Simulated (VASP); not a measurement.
# HfS2 (P-3m1) in VASP: further runs, part 2 of 2

VASP 6.6.1.

**4. Band structure, TB-mBJ**

Input file POSCAR:

```
HfS2
1.0
    3.6396641800      0.0000000000      0.0000000000
   -1.8198320900      3.1520416411      0.0000000000
    0.0000000000      0.0000000000      6.0555624700
Hf S
1 2
Direct
    0.0000000000      0.0000000000      0.0000000000
    0.3333333333      0.6666666667      0.2360479500
    0.6666666667      0.3333333333      0.7639520500
```

Input file INCAR.step1:

```
PREC     = Accurate       # precision mode
ENCUT    = 520            # plane-wave cutoff, eV
EDIFF    = 1E-5           # SCF threshold, eV
ISMEAR   = 0              # smearing method
SIGMA    = 0.02           # smearing width, eV
LREAL    = F              # projectors in reciprocal space
LASPH    = T              # aspherical terms in the spheres
NELM     = 100            # most SCF steps
ALGO     = Normal         # electronic algorithm
ISIF     = 2              # what is computed and relaxed
LWAVE    = T              # write WAVECAR
LCHARG   = F              # write CHGCAR
LMAXMIX  = 4              # l up to which the mixer works
NBANDS   = 18             # bands
GGA      = PE             # functional
```

Input file INCAR.step2:

```
PREC     = Accurate       # precision mode
ENCUT    = 520            # plane-wave cutoff, eV
EDIFF    = 1E-7           # SCF threshold, eV
ISMEAR   = 0              # smearing method
SIGMA    = 0.02           # smearing width, eV
LREAL    = F              # projectors in reciprocal space
LASPH    = T              # aspherical terms in the spheres
NELM     = 100            # most SCF steps
ALGO     = Normal         # electronic algorithm
ISIF     = 2              # what is computed and relaxed
LWAVE    = F              # write WAVECAR
LCHARG   = F              # write CHGCAR
LMAXMIX  = 4              # l up to which the mixer works
METAGGA  = MBJ            # meta-GGA
NBANDS   = 18             # bands
ISTART   = 1
```

Input file KPOINTS:

```
regular mesh
0
Gamma
  8 8 6
```

Input file KPOINTS_OPT:

```
path GMKGALHA,LM,KH
20
line-mode
reciprocal
 0.0000000000  0.0000000000  0.0000000000  G
 0.5000000000  0.0000000000  0.0000000000  M

 0.5000000000  0.0000000000  0.0000000000  M
 0.3333333333  0.3333333333  0.0000000000  K

 0.3333333333  0.3333333333  0.0000000000  K
 0.0000000000  0.0000000000  0.0000000000  G

 0.0000000000  0.0000000000  0.0000000000  G
 0.0000000000  0.0000000000  0.5000000000  A

 0.0000000000  0.0000000000  0.5000000000  A
 0.5000000000  0.0000000000  0.5000000000  L

 0.5000000000  0.0000000000  0.5000000000  L
 0.3333333333  0.3333333333  0.5000000000  H

 0.3333333333  0.3333333333  0.5000000000  H
 0.0000000000  0.0000000000  0.5000000000  A

 0.5000000000  0.0000000000  0.5000000000  L
 0.5000000000  0.0000000000  0.0000000000  M

 0.3333333333  0.3333333333  0.0000000000  K
 0.3333333333  0.3333333333  0.5000000000  H
```

Run with:

```bash
> cat potpaw_PBE.64/Hf_pv/POTCAR potpaw_PBE.64/S/POTCAR > POTCAR
> cp INCAR.step1 INCAR
> mpirun -np 1 vasp_std > vasp.out
> cp INCAR.step2 INCAR
> mpirun -np 1 vasp_std > vasp.out
```

Wall time 5.2 min (1 thread of Intel Xeon 6975P-C (Granite Rapids), shared host); peak memory 0.24 GiB.

It converged, with:

| Quantity | Value |
| --- | --- |
| Band gap on the k mesh | 2.01 eV, indirect (least direct gap 2.72 eV) |
| Band gap along the path | 2.01 eV, indirect (least direct gap 2.76 eV) |

Levels at the corners of the path, in eV from the valence-band top:
| point | band 7 | band 8 | band 9 | band 10 | band 11 | band 12 | band 13 | band 14 | band 15 | band 16 |
| --- | --- | --- | --- | --- | --- | --- | --- | --- | --- | --- |
| Γ | -2.72 | -2.72 | -0.16 | -0.16 | -0.05 | 2.81 | 2.81 | 3.59 | 6.08 | 6.08 |
| M | -2.69 | -2.43 | -2.10 | -1.56 | -1.27 | 2.12 | 4.86 | 4.89 | 6.94 | 7.26 |
| M | -2.69 | -2.43 | -2.10 | -1.56 | -1.27 | 2.12 | 4.86 | 4.89 | 6.94 | 7.26 |
| K | -3.23 | -3.23 | -1.83 | -1.83 | -1.59 | 3.50 | 4.43 | 4.43 | 6.37 | 6.37 |
| K | -3.23 | -3.23 | -1.83 | -1.83 | -1.59 | 3.50 | 4.43 | 4.43 | 6.37 | 6.37 |
| Γ | -2.72 | -2.72 | -0.16 | -0.16 | -0.05 | 2.81 | 2.81 | 3.59 | 6.08 | 6.08 |
| Γ | -2.72 | -2.72 | -0.16 | -0.16 | -0.05 | 2.81 | 2.81 | 3.59 | 6.08 | 6.08 |
| A | -2.70 | -2.70 | -1.36 | -0.24 | -0.24 | 2.79 | 2.79 | 3.85 | 6.35 | 6.35 |
| A | -2.70 | -2.70 | -1.36 | -0.24 | -0.24 | 2.79 | 2.79 | 3.85 | 6.35 | 6.35 |
| L | -3.07 | -2.52 | -2.06 | -1.12 | -0.84 | 2.01 | 4.84 | 4.94 | 6.60 | 6.95 |
| L | -3.07 | -2.52 | -2.06 | -1.12 | -0.84 | 2.01 | 4.84 | 4.94 | 6.60 | 6.95 |
| H | -3.34 | -3.34 | -1.90 | -1.64 | -1.64 | 3.64 | 4.23 | 4.23 | 6.75 | 6.75 |
| H | -3.34 | -3.34 | -1.90 | -1.64 | -1.64 | 3.64 | 4.23 | 4.23 | 6.75 | 6.75 |
| A | -2.70 | -2.70 | -1.36 | -0.24 | -0.24 | 2.79 | 2.79 | 3.85 | 6.35 | 6.35 |
| L | -3.07 | -2.52 | -2.06 | -1.12 | -0.84 | 2.01 | 4.84 | 4.94 | 6.60 | 6.95 |
| M | -2.69 | -2.43 | -2.10 | -1.56 | -1.27 | 2.12 | 4.86 | 4.89 | 6.94 | 7.26 |
| K | -3.23 | -3.23 | -1.83 | -1.83 | -1.59 | 3.50 | 4.43 | 4.43 | 6.37 | 6.37 |
| H | -3.34 | -3.34 | -1.90 | -1.64 | -1.64 | 3.64 | 4.23 | 4.23 | 6.75 | 6.75 |

Caveat: the PAW data sets were made with another functional, which shifts forces and pressure a little; spin-orbit coupling is left out, which moves the levels of the heavy elements.

**5. EvGW0 quasiparticle levels, PBE**

POSCAR is that of step 4.

Input file INCAR.step1:

```
PREC = Accurate ; ENCUT = 500
EDIFF = 1E-8 ; ISMEAR = 0
SIGMA = 0.01 ; LREAL = F
LASPH = T ; NELM = 60
ALGO = Normal ; LWAVE = T
LCHARG = F ; GGA = PE
KPAR = 4
```

Input file INCAR.step2:

```
PREC = Accurate ; ENCUT = 500
EDIFF = 1E-8 ; ISMEAR = 0
SIGMA = 0.01 ; LREAL = F
LASPH = T ; NELM = 1
ALGO = Exact ; LWAVE = T
LCHARG = F ; GGA = PE
NBANDS = 301 ; LOPTICS = T
ISTART = 1 ; KPAR = 4
```

Input file INCAR.step3:

```
PREC = Accurate ; ENCUT = 500
EDIFF = 1E-8 ; ISMEAR = 0
SIGMA = 0.01 ; LREAL = F
LASPH = T ; ALGO = EVGW0
LWAVE = F ; LCHARG = F
GGA = PE ; NELMGW = 4
NBANDS = 301 ; ENCUTGW = 150
NOMEGA = 50 ; PRECFOCK = Fast
ISTART = 1 ; NBANDSGW = 20
KPAR = 4
```

Input file KPOINTS:

```
Automatic mesh
0
Gamma
  4 4 2
```

Potentials or basis: VASP PAW PBE potentials, release 64 (Hf_sv_GW, S_GW).

Run with:

```bash
> cat potpaw_PBE.64/Hf_sv_GW/POTCAR potpaw_PBE.64/S_GW/POTCAR > POTCAR
> cp INCAR.step1 INCAR
> mpirun -np 4 vasp_std > vasp.out
> cp INCAR.step2 INCAR
> mpirun -np 4 vasp_std > vasp.out
> cp INCAR.step3 INCAR
> mpirun -np 4 vasp_std > vasp.out
```

OUTCAR:

```text
PREC = Accurate
   ENCUT = 500
   EDIFF = 1E-8
   ISMEAR = 0
   LREAL = F
   LASPH = T
   GGA = PE
   NELMGW = 4
   ENCUTGW = 150
   PRECFOCK = Fast
   ISTART = 1

 ion  position               nearest neighbor table
   1  0.000  0.000  0.000-   2 2.54   3 2.54   2 2.54   3 2.54   3 2.54   2 2.54
   2  0.333  0.667  0.236-   1 2.54   1 2.54   1 2.54
   3  0.667  0.333  0.764-   1 2.54   1 2.54   1 2.54

  LATTYP: Found a hexagonal cell.
 ALAT       =     3.6396641800
 C/A-ratio  =     1.6637695596

  Lattice vectors:

 A1 = (   3.6396641800,   0.0000000000,   0.0000000000)
 A2 = (  -1.8198320900,   3.1520416411,   0.0000000000)
 A3 = (   0.0000000000,   0.0000000000,   6.0555624700)

Analysis of symmetry for initial positions (statically):
=====================================================================
 Subroutine PRICEL returns:
 Original cell was already a primitive cell.

 Routine SETGRP: Setting up the symmetry group for a
 hexagonal supercell.

 Subroutine GETGRP returns: Found 12 space group operations
 (whereof 12 operations were pure point group operations)
 out of a pool of 24 trial point group operations.
[... 120 lines left out ...]
     AMIX_MAG =   1.60;   BMIX_MAG =  1.00
  volume/ion in A,a.u.               =      23.16       156.27
  Fermi-wavevector in a.u.,A,eV,Ry     =   1.148707  2.170742 17.953270  1.319528
  Thomas-Fermi vector in A             =   2.285381
   LORBIT       =      0    0 simple, 1 ext, 2 COOP (PROOUT), +10 PAW based schemes
   GGA     = PE    functional components
   LHFCALC =     T    Hartree Fock is set to
   PRECFOCK=fast      Normal, Fast or Accurate (Low or Medium for compatibility)
   ENCUT4O =  -1.0   cutoff for four orbital integrals eV
   NKREDX  =     1    reduce k-point grid by
   NKREDY  =     1    reduce k-point grid by
   NKREDZ  =     1    reduce k-point grid by
   AEXX    =    1.0000 exact exchange contribution
   HFSCREEN=    0.0000 screening length (either q_TF or 0.3 A-1)
   HFSCREENC=   0.0000 screening length for correlation (either q_TF or 0.3 A-1)
   ENCUTFOCK=  -1.0 apply spherical cutoff to Coloumb kernel
   IVDW    =     0    specifies the selected vdW correction
   LEPSILON=     F    determine dielectric tensor
   LRPA    =     F    only Hartree local field effects (RPA)
   LRPAFORCE           =     F    calculate RPA forces
   ENCUTGW             = 150.0    cutoff for response function in eV
   ENCUTGWSOFT         = 120.0    soft cutoff for Coulomb kernel in GW response function in eV
   ENCUTLF             =  -1.0    cutoff for local field effects
   NELMGW              =     4    number of iterations in solving QP/BSE equation
   NELMHF              =     1    number of iterations in the inner HF iteration
   NKREDLFX            =     1    NKREDLFY  =   1   NKREDLFZ  =   1
 non-spin polarized calculation
 Gauss-broadening in eV      SIGMA  =   0.01
  energy-cutoff  :      500.00
  volume of cell :       69.47
 maximum number of plane-waves:      1798
 NGX is ok and might be reduce to    28
  NGX = 16; NGY = 16; NGZ = 28
   NGX = 13   NGY = 13   NGZ = 23
 maximum number of plane-waves:       301

 QP shifts <psi_nk| G(iteration)W_0 |psi_nk>: iteration 1
 for sc-GW calculations column KS-energies equals QP-energies in previous step
 and V_xc(KS)=  KS-energies - (<T + V_ion + V_H > + <T+V_H+V_ion>^1  + <V_x>^1)

 k-point   1 :       0.0000    0.0000    0.0000
  band No.  KS-energies  QP-energies   sigma(KS)   V_xc(KS)     V^pw_x(r,r')   Z            occupation Imag(sigma)

      1     -57.9646     -58.4465     -21.5076     -20.6665     -35.0770       0.5729       2.0000       2.4263
      2     -26.5905     -28.2020     -21.5293     -19.2151     -27.9977       0.6964       2.0000       0.9369
      3     -26.4652     -28.0802     -21.6331     -19.3373     -28.0428       0.7035       2.0000       0.8212
      4     -26.4652     -28.0802     -21.6331     -19.3373     -28.0428       0.7035       2.0000       0.8212
      5      -8.8433      -9.7071     -14.3150     -13.0784     -21.2204       0.6985       2.0000       1.8364
      6      -7.1814      -8.0111     -15.1498     -13.9576     -21.4799       0.6960       2.0000       1.4861
[... 749 lines left out ...]
      6      -8.4866      -8.5022     -15.1013       6.5924     -21.5033       0.6950       2.0000       1.4992
[... 12 lines left out ...]
     19      13.0053      13.0054     -10.2604      23.2658      -5.3666       0.7873       0.0000      -0.4924
     20      13.3793      13.3790     -11.0060      24.3850      -5.7296       0.7852       0.0000      -0.5685
```

OUTCAR.step2:

```text
PREC = Accurate
   ENCUT = 500
   EDIFF = 1E-8
   ISMEAR = 0
   LREAL = F
[... 759 lines left out ...]
     0.00000    15.24117    15.24117     7.55651     0.00000     0.00000    -0.00000
     2.43863    10.48373    10.48373     5.38561     0.00000    -0.00000     0.00000
     4.87726     5.27660     5.27660     5.04289    -0.00000     0.00000    -0.00000
     7.31589    -0.47348    -0.47348     1.51800    -0.00000    -0.00000    -0.00000
     9.75452    -0.56377    -0.56377    -4.41920    -0.00000    -0.00000     0.00000
    12.19315     0.10203     0.10203    -0.06027     0.00000    -0.00000     0.00000
[... 92 lines left out ...]
   238.98581     0.99122     0.99122     0.99159    -0.00000    -0.00000     0.00000
   241.42445     0.99140     0.99140     0.99177    -0.00000    -0.00000     0.00000
```

Wall time 4.6 min (4 MPI ranks of Intel Xeon Platinum 8559C (Emerald Rapids), shared host); peak memory 0.81 GiB.

What came out:

* Band gap on the k mesh, mean-field level: 1.19 eV, indirect (least direct gap 2.02 eV)
* Quasiparticle gap: 2.57 eV
* Least direct quasiparticle gap: 3.48 eV

Mean-field levels at points of the mesh, in eV from the valence-band top:
| k point | band 8 | band 9 | band 10 | band 11 | band 12 | band 13 | band 14 | band 15 | band 16 |
| --- | --- | --- | --- | --- | --- | --- | --- | --- | --- |
| (0.00, 0.00, 0.00) | -2.73 | -2.73 | -0.03 | 0.00 | 0.00 | 2.02 | 2.02 | 2.70 | 5.55 |
| (0.50, 0.00, 0.00) | -2.82 | -2.42 | -2.36 | -1.71 | -1.20 | 1.34 | 4.06 | 4.06 | 6.38 |
| (0.00, 0.00, 0.50) | -2.71 | -2.71 | -1.56 | -0.09 | -0.09 | 1.99 | 1.99 | 2.96 | 5.90 |
| (0.50, 0.00, 0.50) | -3.28 | -2.53 | -2.25 | -1.03 | -0.87 | 1.19 | 4.04 | 4.10 | 5.88 |

Quasiparticle gap after each update of the energies (eV): 2.35, 2.53, 2.56, 2.57

Caveat: the k mesh is coarse (spacing up to 0.52 Å⁻¹), so the values aren't converged; screening cutoff and mesh are small and nothing is extrapolated, so the quasiparticle values aren't converged; spin-orbit coupling is left out, which moves the levels of the heavy elements; this functional lacks dispersion, which binds the layers, so the pressure and a relaxed spacing across them are unreliable. A k mesh can miss the band edges.

**6. Summary**

| task | level | potentials or basis | k mesh | cutoff (eV) | smearing | ladder | GW scheme | GW iterations | cutoff of the response function | frequency points | mesh quality | gap on the mesh (eV) | pressure (GPa) | largest force (eV/Å) |
| --- | --- | --- | --- | --- | --- | --- | --- | --- | --- | --- | --- | --- | --- | --- |
| band structure | PBEsol | VASP PAW PBE potentials, release 64 (Hf_pv, S) | 8 × 8 × 5 | 520 | fermi-dirac 0.05 eV | - | - | - | - | - | not flagged | 1.13 | -1.9 | 0.07 |
| band structure | r2SCAN | VASP PAW PBE potentials, release 64 (Hf_pv, S) | 8 × 8 × 6 | 520 | gaussian 0.02 eV | gaps | - | - | - | - | not flagged | 1.53 | 0.0 | 0.02 |
| band structure | TB-mBJ | VASP PAW PBE potentials, release 64 (Hf_pv, S) | 8 × 8 × 6 | 520 | gaussian 0.02 eV | gaps | - | - | - | - | not flagged | 2.01 | - | - |
| evGW0 quasiparticle levels | PBE | VASP PAW PBE potentials, release 64 (Hf_sv_GW, S_GW) | 4 × 4 × 2 | 500 | gaussian 0.01 eV | gaps | evGW0 | 4 | 150 | 50 | coarse | - | - | - |

Alike in all rows: no spin polarisation; cell as given.

Caveats: some runs use coarse meshes; spin-orbit coupling is left out, which moves the levels of the heavy elements; the PAW data sets were made with another functional, which shifts forces and pressure a little (some runs); this functional lacks dispersion, which binds the layers, so the pressure and a relaxed spacing across them are unreliable (some runs); screening cutoff and mesh are small and nothing is extrapolated, so the quasiparticle values aren't converged (some runs).

Absolute energies hang on the potentials; compare differences alone.

**7. Comparison with measurements**

Step 2. A measured gap of HfS2 is 1.96 eV (indirect; quoted in “Stress-Tuned Optical Transitions in Layered 1T-MX2 (M=Hf, Zr, Sn; X=S, Se) Crystals”, 2022, pmc:9565717); the calculated 1.11 eV misses it by -0.85 eV. Spin-orbit coupling on Hf is left out. The value is that of PBEsol, without temperature or zero-point motion. Semilocal functionals fall short of measured gaps as a rule. The cell is a database's relaxed one, not the measured one, which moves gaps too.

Step 3. Measured gap of HfS2: 1.96 eV (indirect; quoted in “Stress-Tuned Optical Transitions in Layered 1T-MX2 (M=Hf, Zr, Sn; X=S, Se) Crystals”, 2022, pmc:9565717). This calculation gives 1.52 eV (-0.44 eV). Spin-orbit coupling on Hf is left out. The value is that of r2SCAN, without temperature or zero-point motion. The cell is a database's relaxed one, not the measured one, which moves gaps too.

Step 4. Measured gap of HfS2: 1.96 eV (indirect; quoted in “Stress-Tuned Optical Transitions in Layered 1T-MX2 (M= Hf, Zr, Sn; X= S, Se) Crystals”, 2022, arxiv:2210.12074). This calculation gives 2.01 eV (+0.05 eV). Spin-orbit coupling on Hf is left out. The value is that of TB-mBJ, without temperature or zero-point motion. The cell is a database's relaxed one, not the measured one, which moves gaps too.

Checking the settings:

There is a warning in the output of one of the VASP runs behind these results (HfS2, GW on PBE, 4×4×2 mesh):

```
Automatic setting of frequency mesh for GW failed. Frequency mesh
properly not suitable for determining QP energies. Consider
increasing number of kpoints.
```

The frequency grid, with NOMEGA = 50 and OMEGAMAX left to VASP, is too coarse for a Kohn–Sham gap of 1.19 eV. By default VASP stretches the grid to reach the deepest valence level, and Hf_sv_GW holds deep semicore states, so few points are left for the transitions near the gap. The warning speaks of k-points, but it appears when OMEGAMAX/NOMEGA is more than about half the Kohn–Sham gap, and a denser frequency grid ends it on the same k mesh.

So the calculation was run again with these lines in the INCAR, all else as before:

```
NOMEGA = 96
OMEGAMAX = 30
```

The warning no longer appears. A third run, with NOMEGA = 192, tests whether that is enough.

|  | first run | second run | third run |
| --- | --- | --- | --- |
| quasiparticle gap (eV) | 2.57 | 2.35 | 2.32 |
| least direct quasiparticle gap (eV) | 3.48 | 3.25 | 3.22 |

The coarse grid made the gap 0.22 eV wider than the second run's. Refining further moves it by only 0.03 eV, so about 2.32 eV is the value to keep from these settings. The k mesh, the bands and the response cutoff are unchanged, so this says nothing about their convergence.

All runs used VASP 6.6.1, the later ones in a build with local bug fixes that don't change this comparison. The second took 15 min on one core of an Intel Xeon 6975P-C, on a shared host.
